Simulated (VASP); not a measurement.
# Germanium: quasiparticle gap under strain, part 2 of 4

Wanted: the deformation potential of the gap of Germanium, from G0W0. The cell has space group Fd-3m. The start is a cell from a database of measured crystal structures.

VASP 6.6.1, plane waves and PAW; the level of theory is named at each step.

So far, gap on the k-mesh (eV): step 3 (empty bands) 0.428.

### Step 4. G0W0

This step: G0W0 on r2SCAN; plane waves and PAW (Ge_d_GW) (VASP 6.6.1).

G0W0 keeps orbitals and screening fixed and shifts each of the lowest NBANDSGW levels once.

INCAR

```
SYSTEM = Ge
PREC = Accurate
ENCUT = 400
ISMEAR = 0
SIGMA = 0.01
LREAL = .FALSE.
METAGGA = R2SCAN
LASPH = .TRUE.
NBANDS = 192
ALGO = EVGW0
NELMGW = 1
ENCUTGW = 150
NOMEGA = 48
PRECFOCK = Fast
NBANDSGW = 24
LWAVE = .FALSE.
LCHARG = .FALSE.
```

POSCAR

```
Ge
1.0
    0.0000000000      2.8289100000      2.8289100000
    2.8289100000      0.0000000000      2.8289100000
    2.8289100000      2.8289100000      0.0000000000
Ge
2
Direct
    0.7500000000      0.7500000000      0.7500000000
    0.5000000000      0.5000000000      0.5000000000
```

KPOINTS

```
Automatic mesh
0
Gamma
6 6 6
0 0 0
```

The projector-augmented-wave data sets are Ge_d_GW (PBE family, release 64).

Run with:

```
> mpirun -np 8 vasp_std
```

What it wrote:

```text
[banner, memory and clock lines left out]
running    8 mpi-ranks, on    1 nodes
 distrk:  each k-point on    8 cores,    1 groups
 distr:  one band on    1 cores,    8 groups

 POSCAR found type information on POSCAR Ge
 POSCAR found :  1 types and       2 ions
 [... a notice as in an earlier step ...]

 [... a notice as in an earlier step ...]

|                                                                             |
|           W    W    AA    RRRRR   N    N  II  N    N   GGGG   !!!           |
|           W    W   A  A   R    R  NN   N  II  NN   N  G    G  !!!           |
|           W    W  A    A  R    R  N N  N  II  N N  N  G       !!!           |
|           W WW W  AAAAAA  RRRRR   N  N N  II  N  N N  G  GGG   !            |
|           WW  WW  A    A  R   R   N   NN  II  N   NN  G    G                |
|           W    W  A    A  R    R  N    N  II  N    N   GGGG   !!!           |
|                                                                             |
|     The default for ENCUTGWSOFT is different in this version of VASP.       |
|     please manually set ENCUTGWSOFT =150 in the INCAR file.                 |
|                                                                             |

 LDA part: xc-table for (None), standard interpolation
 found WAVECAR, reading the header
 POSCAR, INCAR and KPOINTS ok, starting setup
 FFT: planning ... GRIDC
 FFT: planning ... GRID_SOFT
 FFT: planning ... GRID
 reading WAVECAR
 the WAVECAR file was read successfully
 initial charge from wavefunction
 available memory per node:     27.02 GB, setting MAXMEM to     27671

 The Fermi energy was updated, please check that it is located mid-gap
 values below the HOMO (VB) or above the LUMO (CB) will cause erroneous energies
 E-fermi :   2.9640

 calculate exact exchange contribution
 the WAVEDER file was read successfully
|                                                                             |
|           W    W    AA    RRRRR   N    N  II  N    N   GGGG   !!!           |
|           W    W   A  A   R    R  NN   N  II  NN   N  G    G  !!!           |
|           W    W  A    A  R    R  N N  N  II  N N  N  G       !!!           |
|           W WW W  AAAAAA  RRRRR   N  N N  II  N  N N  G  GGG   !            |
|           WW  WW  A    A  R   R   N   NN  II  N   NN  G    G                |
|           W    W  A    A  R    R  N    N  II  N    N   GGGG   !!!           |
|                                                                             |
|     Automatic setting of frequency mesh for GW failed. Frequency mesh       |
|     properly not suitable for determining QP energies. Consider             |
|     increasing number of kpoints.                                           |
|                                                                             |

energies w=
    0.000    0.000    0.386    0.000    0.771    0.000    1.153    0.000
    1.530    0.000    1.901    0.000    2.267    0.000    2.625    0.000
    2.977    0.000    3.323    0.000    3.662    0.000    3.995    0.000
    4.324    0.000    4.650    0.000    4.972    0.000    5.293    0.000
    5.613    0.000    5.935    0.000    6.259    0.000    6.587    0.000
    6.921    0.000    7.263    0.000    7.615    0.000    7.979    0.000
    8.358    0.000    8.755    0.000    9.174    0.000    9.618    0.000
   10.094    0.000   10.607    0.000   11.165    0.000   11.776    0.000
   12.453    0.000   13.209    0.000   14.066    0.000   15.046    0.000
   16.184    0.000   17.525    0.000   19.133    0.000   21.103    0.000
   23.574    0.000   26.767    0.000   31.056    0.000   37.113    0.000
   46.296    0.000   61.814    0.000   93.531    0.000  193.734    0.000
 responsefunction array rank=     200
 LDA part: xc-table for (None), standard interpolation

 min. memory requirement per mpi rank    243.1 MB, per node   1945.0 MB

 allocating   6 responsefunctions rank=   200
 shmem allocating  48 responsefunctions rank=   200
 response function shared by NCSHMEM nodes    1
 Doing            6  frequencies on each core in blocks of           48
NQ=   1    0.0000    0.0000    0.0000,
|.........|.........|.........|.........|.........|.........|.........|.........
 performed       1224000 updates of chi_q(r,r)
[... 19 lines left out ...]
 performed      11046000 updates of chi_q(r,r)
 total number of BLAS operations       2884.28 Gflops
NQ=   7    0.5000    0.1667    0.0000,
|.........|.........|.........|.........|.........|.........|.........|.........
 performed      13689000 updates of chi_q(r,r)
 total number of BLAS operations       3647.66 Gflops
NQ=   8   -0.3333    0.1667    0.0000,
|.........|.........|.........|.........|.........|.........|.........|.........
 performed      16332000 updates of chi_q(r,r)
 total number of BLAS operations       4411.03 Gflops
NQ=   9   -0.1667    0.1667    0.0000,
|.........|.........|.........|.........|.........|.........|.........|.........
 performed      18680000 updates of chi_q(r,r)
 total number of BLAS operations       5047.08 Gflops
NQ=  10    0.3333    0.3333    0.0000,
|.........|.........|.........|.........|.........|.........|.........|.........
 performed      20530000 updates of chi_q(r,r)
 total number of BLAS operations       5604.30 Gflops
NQ=  11    0.5000    0.3333    0.0000,
|.........|.........|.........|.........|.........|.........|.........|.........
 performed      23173000 updates of chi_q(r,r)
 total number of BLAS operations       6383.83 Gflops
NQ=  12   -0.3333    0.3333    0.0000,
|.........|.........|.........|.........|.........|.........|.........|.........
 performed      25521000 updates of chi_q(r,r)
 total number of BLAS operations       7033.78 Gflops
NQ=  13    0.5000    0.5000    0.0000,
|.........|.........|.........|.........|.........|.........|.........|.........
 performed      27021000 updates of chi_q(r,r)
 total number of BLAS operations       7467.12 Gflops
NQ=  14    0.5000    0.3333    0.1667,
|.........|.........|.........|.........|.........|.........|.........|.........
 performed      29940000 updates of chi_q(r,r)
 total number of BLAS operations       8301.48 Gflops
NQ=  15   -0.3333    0.3333    0.1667,
|.........|.........|.........|.........|.........|.........|.........|.........
 performed      32712000 updates of chi_q(r,r)
 total number of BLAS operations       9136.19 Gflops
NQ=  16   -0.3333    0.5000    0.1667,
|.........|.........|.........|.........|.........|.........|.........|.........
 performed      35069000 updates of chi_q(r,r)
 total number of BLAS operations       9860.73 Gflops
 resolving degeneracies of screened two electron integrals

 calculate QP shifts <psi_nk| G(iteration)W_0 |psi_nk>: iteration 1
 entering main loop
```

Elapsed: 3.8 min, on 8 MPI ranks of Intel Xeon Platinum 8488C (Sapphire Rapids), shared host; peak memory 2.4 GiB.

OUTCAR, selected parts (step 4):

```text
 Found     16 irreducible k-points:

   k-points           NKPTS =     16   k-points in BZ     NKDIM =    216   number of bands    NBANDS=    192

   NELECT =      28.0000    total number of electrons

 E-fermi :   2.9640

 QP shifts <psi_nk| G(iteration)W_0 |psi_nk>: iteration 1
 for sc-GW calculations column KS-energies equals QP-energies in previous step
 and V_xc(KS)=  KS-energies - (<T + V_ion + V_H > + <T+V_H+V_ion>^1  + <V_x>^1)
 k-point   1 :       0.0000    0.0000    0.0000
  band No.  KS-energies  QP-energies   sigma(KS)   V_xc(KS)     V^pw_x(r,r')   Z            occupation Imag(sigma)
    ...
     11     -10.5660     -10.5884     -11.9000     -11.8664     -17.9101       0.6652       2.0000       0.9808
     12       2.7501       2.4332     -12.5647     -12.1576     -13.0382       0.7782       2.0000       0.0581
     13       2.7501       2.4332     -12.5647     -12.1576     -13.0382       0.7782       2.0000       0.0581
     14       2.7501       2.4332     -12.5647     -12.1576     -13.0382       0.7782       2.0000       0.0581
     15       3.1778       3.5786     -11.9867     -12.5013      -8.4110       0.7789       0.0000      -0.0751
     16       5.4633       5.5723     -10.4875     -10.6291      -6.4589       0.7694       0.0000      -0.1303
     17       5.4633       5.5723     -10.4875     -10.6291      -6.4589       0.7694       0.0000      -0.1303
     18       5.4633       5.5723     -10.4875     -10.6291      -6.4589       0.7694       0.0000      -0.1303
    ...

 k-point   2 :       0.1667    0.0000    0.0000
  band No.  KS-energies  QP-energies   sigma(KS)   V_xc(KS)     V^pw_x(r,r')   Z            occupation Imag(sigma)
    ...
     11     -10.2128     -10.2467     -11.9461     -11.8955     -17.8117       0.6702       2.0000       0.9514
     12      -0.4524      -0.6495     -12.2772     -12.0153     -13.6514       0.7526       2.0000       0.1143
     13       2.1966       1.8900     -12.3167     -11.9207     -12.9086       0.7743       2.0000       0.0618
     14       2.1966       1.8900     -12.3167     -11.9207     -12.9086       0.7743       2.0000       0.0618
     15       3.9840       4.1894     -10.9770     -11.2413      -7.3008       0.7771       0.0000      -0.0987
     16       6.1979       6.2859     -10.6838     -10.7989      -6.4579       0.7646       0.0000      -0.1440
     17       6.1979       6.2859     -10.6838     -10.7989      -6.4579       0.7646       0.0000      -0.1440
     18       7.2776       7.3292     -11.0860     -11.1535      -6.5899       0.7638       0.0000      -0.1643
    ...

 k-point   3 :       0.3333    0.0000    0.0000
  band No.  KS-energies  QP-energies   sigma(KS)   V_xc(KS)     V^pw_x(r,r')   Z            occupation Imag(sigma)
    ...
     11      -9.2328      -9.2936     -12.1085     -12.0195     -17.5698       0.6835       2.0000       0.8585
     12      -3.5380      -3.7419     -11.9664     -11.6866     -14.9186       0.7286       2.0000       0.3003
     13       1.5098       1.1941     -12.2020     -11.7915     -13.0795       0.7689       2.0000       0.0733
     14       1.5098       1.1941     -12.2020     -11.7915     -13.0795       0.7689       2.0000       0.0733
     15       3.4353       3.5958     -10.7151     -10.9203      -7.1497       0.7820       0.0000      -0.0994
     16       6.7789       6.8238     -10.3693     -10.4281      -5.9303       0.7643       0.0000      -0.1662
     17       6.7789       6.8238     -10.3693     -10.4281      -5.9303       0.7643       0.0000      -0.1662
     18      10.2894      10.1304     -10.0285      -9.8178      -4.5324       0.7548       0.0000      -0.3375
    ...

[... 8 parts as in an earlier step ...]

[... 5 further parts left out ...]
```

Numbers from this step:

- quasiparticle gap on the mesh: 0.9264 eV
- smallest direct quasiparticle gap on the mesh: 1.145 eV
- gap of the starting orbitals on the mesh: 0.4277 eV

GW takes the gap from 0.428 to 0.926 eV. The band edges change places after GW: the least gap now runs from band 12 at Γ to band 15 at (0.5, 0, 0), while the states that bound the starting gap (band 12 at Γ, band 15 at Γ) lie 1.145 eV apart. Spin-orbit coupling is left out. The value holds for 192 bands, ENCUTGW = 150 eV and this mesh, and isn't shown to be converged in them. VASP warns that the automatic setting of its frequency mesh failed and advises more k points, so the value is in doubt.

### Step 5. Ground state of a strained cell, scale 0.94

This step: r2SCAN; plane waves and PAW (Ge_d_GW) (VASP 6.6.1).

The volume is scaled by 0.94, at the same cutoff, mesh and band count, and the chain is run again.

INCAR

```
SYSTEM = Ge
PREC = Accurate
ENCUT = 400
EDIFF = 1E-08
NELM = 100
ISMEAR = 0
SIGMA = 0.01
LREAL = .FALSE.
ALGO = Normal
METAGGA = R2SCAN
LASPH = .TRUE.
NBANDS = 20
LORBIT = 11
LWAVE = .TRUE.
LCHARG = .FALSE.
KPAR = 8
```

POSCAR

```
Ge
1.0
    0.0000000000      2.7711609388      2.7711609388
    2.7711609388      0.0000000000      2.7711609388
    2.7711609388      2.7711609388      0.0000000000
Ge
2
Direct
    0.7500000000      0.7500000000      0.7500000000
    0.5000000000      0.5000000000      0.5000000000
```

KPOINTS is that of step 4.

Run with:

```
> mpirun -np 8 vasp_std
```

What it wrote:

```text
[banner, memory and clock lines left out]
running    8 mpi-ranks, on    1 nodes
 distrk:  each k-point on    1 cores,    8 groups
 distr:  one band on    1 cores,    1 groups

 POSCAR found type information on POSCAR Ge
 POSCAR found :  1 types and       2 ions
 [... a notice as in an earlier step ...]

 [... a notice as in an earlier step ...]

 LDA part: xc-table for (None), standard interpolation
 POSCAR, INCAR and KPOINTS ok, starting setup
 FFT: planning ... GRIDC
 FFT: planning ... GRID_SOFT
 FFT: planning ... GRID
 WAVECAR not read
 entering main loop
       N       E                     dE             d eps       ncg     rms          rms(c)
DAV:   1     0.211312610748E+03    0.21131E+03   -0.14404E+04   676   0.305E+03
DAV:   2     0.725393640950E+01   -0.20406E+03   -0.20040E+03   648   0.568E+02
DAV:   3    -0.285033019227E+02   -0.35757E+02   -0.35508E+02   736   0.177E+02
DAV:   4    -0.305924150853E+02   -0.20891E+01   -0.20882E+01   760   0.571E+01
DAV:   5    -0.307092194861E+02   -0.11680E+00   -0.11680E+00   860   0.136E+01    0.387E+00
DAV:   6    -0.276696540657E+02    0.30396E+01   -0.46382E-01   816   0.131E+01    0.222E+00
DAV:   7    -0.276565167748E+02    0.13137E-01   -0.18184E-01   848   0.775E+00    0.432E-01
DAV:   8    -0.276533202692E+02    0.31965E-02   -0.11081E-02   872   0.212E+00    0.149E-01
DAV:   9    -0.276532089744E+02    0.11129E-03   -0.23739E-02   808   0.349E+00    0.983E-02
DAV:  10    -0.276524168849E+02    0.79209E-03   -0.27391E-03   876   0.114E+00    0.368E-02
DAV:  11    -0.276523492036E+02    0.67681E-04   -0.16438E-04   988   0.238E-01    0.226E-02
DAV:  12    -0.276523347427E+02    0.14461E-04   -0.99749E-06   924   0.593E-02    0.160E-02
DAV:  13    -0.276523120031E+02    0.22740E-04   -0.92231E-05   756   0.219E-01    0.215E-03
DAV:  14    -0.276523117172E+02    0.28591E-06   -0.22345E-06   728   0.176E-02    0.126E-03
DAV:  15    -0.276523119743E+02   -0.25703E-06   -0.84304E-08   948   0.449E-03    0.478E-04
DAV:  16    -0.276523121365E+02   -0.16224E-06   -0.68372E-08   720   0.587E-03    0.829E-04
DAV:  17    -0.276523119977E+02    0.13874E-06   -0.15718E-08   444   0.271E-03    0.163E-04
DAV:  18    -0.276523120054E+02   -0.76616E-08   -0.28353E-09   428   0.121E-03
   1 F= -.27652312E+02 E0= -.27652312E+02  d E =-.694571E-43
 writing wavefunctions
```

The job ended after 16 s (8 MPI ranks; peak memory 1.3 GiB).

Parts of OUTCAR (step 5):

```text
   ENCUT  =  400.0 eV  29.40 Ry    5.42 a.u.   6.39  6.39  6.39*2*pi/ulx,y,z

   NELECT =      28.0000    total number of electrons

 E-fermi :   3.3450

 k-point     1 :       0.0000    0.0000    0.0000
  band No.  band energies     occupation
    ...
     10     -22.0489      2.00000
     11     -10.5761      2.00000
     12       3.2500      2.00000
     13       3.2502      2.00000
     14       3.2502      2.00000
     15       4.2867      0.00000
     16       5.9857      0.00000
     17       5.9858      0.00000
     18       5.9858      0.00000
     19      10.4917      0.00000
    ...

  Total        1.4835119      1.4835119      1.4835119      0.0000000      0.0000000     -0.0000000
  in kB       55.8452672     55.8452672     55.8452672      0.0000000      0.0000000     -0.0000000
  external PRESSURE =      55.8452672 kB  Pullay stress =       0.0000000 kB

 POSITION                                       TOTAL-FORCE (eV/Angst)
 -----------------------------------------------------------------------------------
      4.15674      4.15674      4.15674        -0.000000     -0.000000      0.000000
      2.77116      2.77116      2.77116         0.000000      0.000000     -0.000000
 -----------------------------------------------------------------------------------
    total drift:                                0.000000      0.000000      0.000000

  FREE ENERGIE OF THE ION-ELECTRON SYSTEM (eV)
  ---------------------------------------------------
  free  energy   TOTEN  =       -27.6523120054 eV

  energy  without entropy=      -27.6523120054  energy(sigma->0) =      -27.65231201

[... 5 parts as in an earlier step ...]

[... 11 further parts left out ...]
```

Numbers from this step:

| Item | Value |
| --- | --- |
| free energy (TOTEN) | -27.65 eV |
| Fermi energy | 3.345 eV |
| pressure | 5.585 GPa |
| gap on the k-mesh | 0.6731 eV |
| least direct gap on the k-mesh | 1.036 eV |

The run ends at a pressure of 5.58 GPa.

### Step 6. Empty bands, scale 0.94

The empty bands are made again, for the run that follows.

INCAR

```
SYSTEM = Ge
PREC = Accurate
ENCUT = 400
ISMEAR = 0
SIGMA = 0.01
LREAL = .FALSE.
METAGGA = R2SCAN
LASPH = .TRUE.
NBANDS = 192
ALGO = Exact
NELM = 1
LWAVE = .TRUE.
LCHARG = .FALSE.
LOPTICS = .TRUE.
NEDOS = 1000
CSHIFT = 0.1
```

POSCAR is that of step 5.

KPOINTS is that of step 5.

Run with:

```
> mpirun -np 8 vasp_std
```

What it wrote:

```text
[... set-up lines as in an earlier step ...]
 entering main loop
       N       E                     dE             d eps       ncg     rms          rms(c)
DIA:   1    -0.276523120290E+02   -0.27652E+02    0.00000E+00     0   0.000E+00
   1 F= -.27652312E+02 E0= -.27652312E+02  d E =-.321385E-29
 writing wavefunctions
 optical routines
 imaginary and real dielectric function
 direction            1
 direction            2
 direction            3
```

Elapsed: 15 s, on 8 MPI ranks; peak memory 1.2 GiB; 1.9 min of CPU time.

From OUTCAR (step 6):

```text
  Total        1.4849005      1.4849005      1.4849005      0.0000000      0.0000000     -0.0000000
  in kB       55.8975380     55.8975380     55.8975380      0.0000000      0.0000000     -0.0000000
  external PRESSURE =      55.8975380 kB  Pullay stress =       0.0000000 kB

 POSITION                                       TOTAL-FORCE (eV/Angst)
 -----------------------------------------------------------------------------------
      4.15674      4.15674      4.15674        -0.000000     -0.000000     -0.000000
      2.77116      2.77116      2.77116         0.000000      0.000000      0.000000
 -----------------------------------------------------------------------------------
    total drift:                                0.000000      0.000000      0.000000

  FREE ENERGIE OF THE ION-ELECTRON SYSTEM (eV)
  ---------------------------------------------------
  free  energy   TOTEN  =       -27.6523120290 eV

  energy  without entropy=      -27.6523120290  energy(sigma->0) =      -27.65231203

[... 2 parts as in an earlier step ...]

[... 1 further part left out ...]
[key lines of the parts left out:]
E-fermi :   3.3266
```

### Rerun on a finer frequency grid

The log of the run of step 4 holds a warning that should have been acted on:

```text
|     Automatic setting of frequency mesh for GW failed. Frequency mesh       |
|     properly not suitable for determining QP energies. Consider             |
|     increasing number of kpoints.                                           |
```

The input set NOMEGA = 48 and nothing else about the grid, which reaches 194 eV with a spacing of 0.48 eV near 10 eV. Its first step, 0.39 eV, is too large beside a starting gap of 0.43 eV. The warning suggests more k points, but the grid itself can be refined on the same mesh. Unless CSHIFT is set, fewer frequencies also mean a wider broadening of the response, and a wide broadening shifts the quasiparticle levels.

The rerun takes more frequencies, sets the end of the grid's dense part (OMEGAMAX), and fixes CSHIFT so that grid and broadening can be tested one at a time. After a fresh ground state and empty bands, the GW step runs with these changes:

```diff
-NOMEGA = 48
+NOMEGA = 384
+MAXMEM = 1400
+OMEGAMAX = 30
+CSHIFT = 0.2
```

MAXMEM only caps each rank's memory. Started by `mpirun -np 8 vasp_std`, it gives these band edges in OUTCAR:

```text
 k-point   1 :       0.0000    0.0000    0.0000
  band No.  KS-energies  QP-energies   sigma(KS)   V_xc(KS)     V^pw_x(r,r')   Z            occupation Imag(sigma)
    ...
     14       2.7501       2.4605     -12.5339     -12.1576     -13.0382       0.7695       2.0000       0.0086
    ...
 k-point   4 :       0.5000    0.0000    0.0000
  band No.  KS-energies  QP-energies   sigma(KS)   V_xc(KS)     V^pw_x(r,r')   Z            occupation Imag(sigma)
    ...
     15       3.2079       3.3440     -10.7181     -10.8945      -7.1891       0.7720       0.0000      -0.0546
```

The series that tests it:

| run | NOMEGA | OMEGAMAX (eV) | CSHIFT (eV) | spacing near 10 eV (eV) | grid warning | gap (eV) | wall time |
| --- | --- | --- | --- | --- | --- | --- | --- |
| first run | 48 | default | default | 0.48 | yes | 0.926 | 3.8 min |
| the same again | 48 | default | default | 0.48 | yes | 0.926 | 5.2 min |
| test | 192 | 30 | 0.4 | 0.16 | no | 0.911 | 5.6 min |
| test | 192 | 30 | 0.2 | 0.16 | no | 0.885 | 6.1 min |
| rerun | 384 | 30 | 0.2 | 0.15 | no | 0.883 | 10 min |

Doubling the grid from 192 to 384 points moves the gap by 2 meV, and the warning is gone. By the logs the larger grid is hardly any finer near 10 eV, so it doesn't test the spacing there. Halving the broadening from 0.4 to 0.2 eV moves it by 25 meV. Apart from that spacing, that leaves about 0.02 eV of doubt from the frequency integration. Differences are taken before rounding. The first run was on 8 MPI ranks of Intel Xeon Platinum 8488C (Sapphire Rapids), shared host. The new runs used another build of VASP 6.6.1, on 8 MPI ranks of AMD EPYC (Zen 4) in a virtual machine, shared host.

The quasiparticle gap on this mesh is 0.88 eV, not 0.93 eV: the first grid put it 0.04 eV (5 %) too high. The GW correction to the starting gap is +0.46 eV in place of +0.50 eV. The smallest direct gap goes from 1.15 to 1.09 eV. Any other number above that rests on the quasiparticle levels is still that of the coarse grid. The reruns keep the bands, response cutoff and k mesh of the first, so they say nothing about convergence in those.

(Part 2 of 4 ends here.)

[Lines on the potential files, build, host, timing and source positions are cut from VASP's logs without a mark.]

[Logs are printed without paths, hosts, clocks, repeated set-up lines and the standing remarks that a program may print on its own settings, such as how far it seeks lower states.]

[Hosts, paths, dates, database ids (printed as entryN), source tags and the programs' standing remarks are cut or masked in the printed files.]

[Pressures printed for these runs are not shown converged in the cutoff: they can be off by several GPa and have the wrong sign.]

[In band tables of VASP the shares of atoms and orbitals are scaled to a sum of 1 inside the atoms' spheres.]
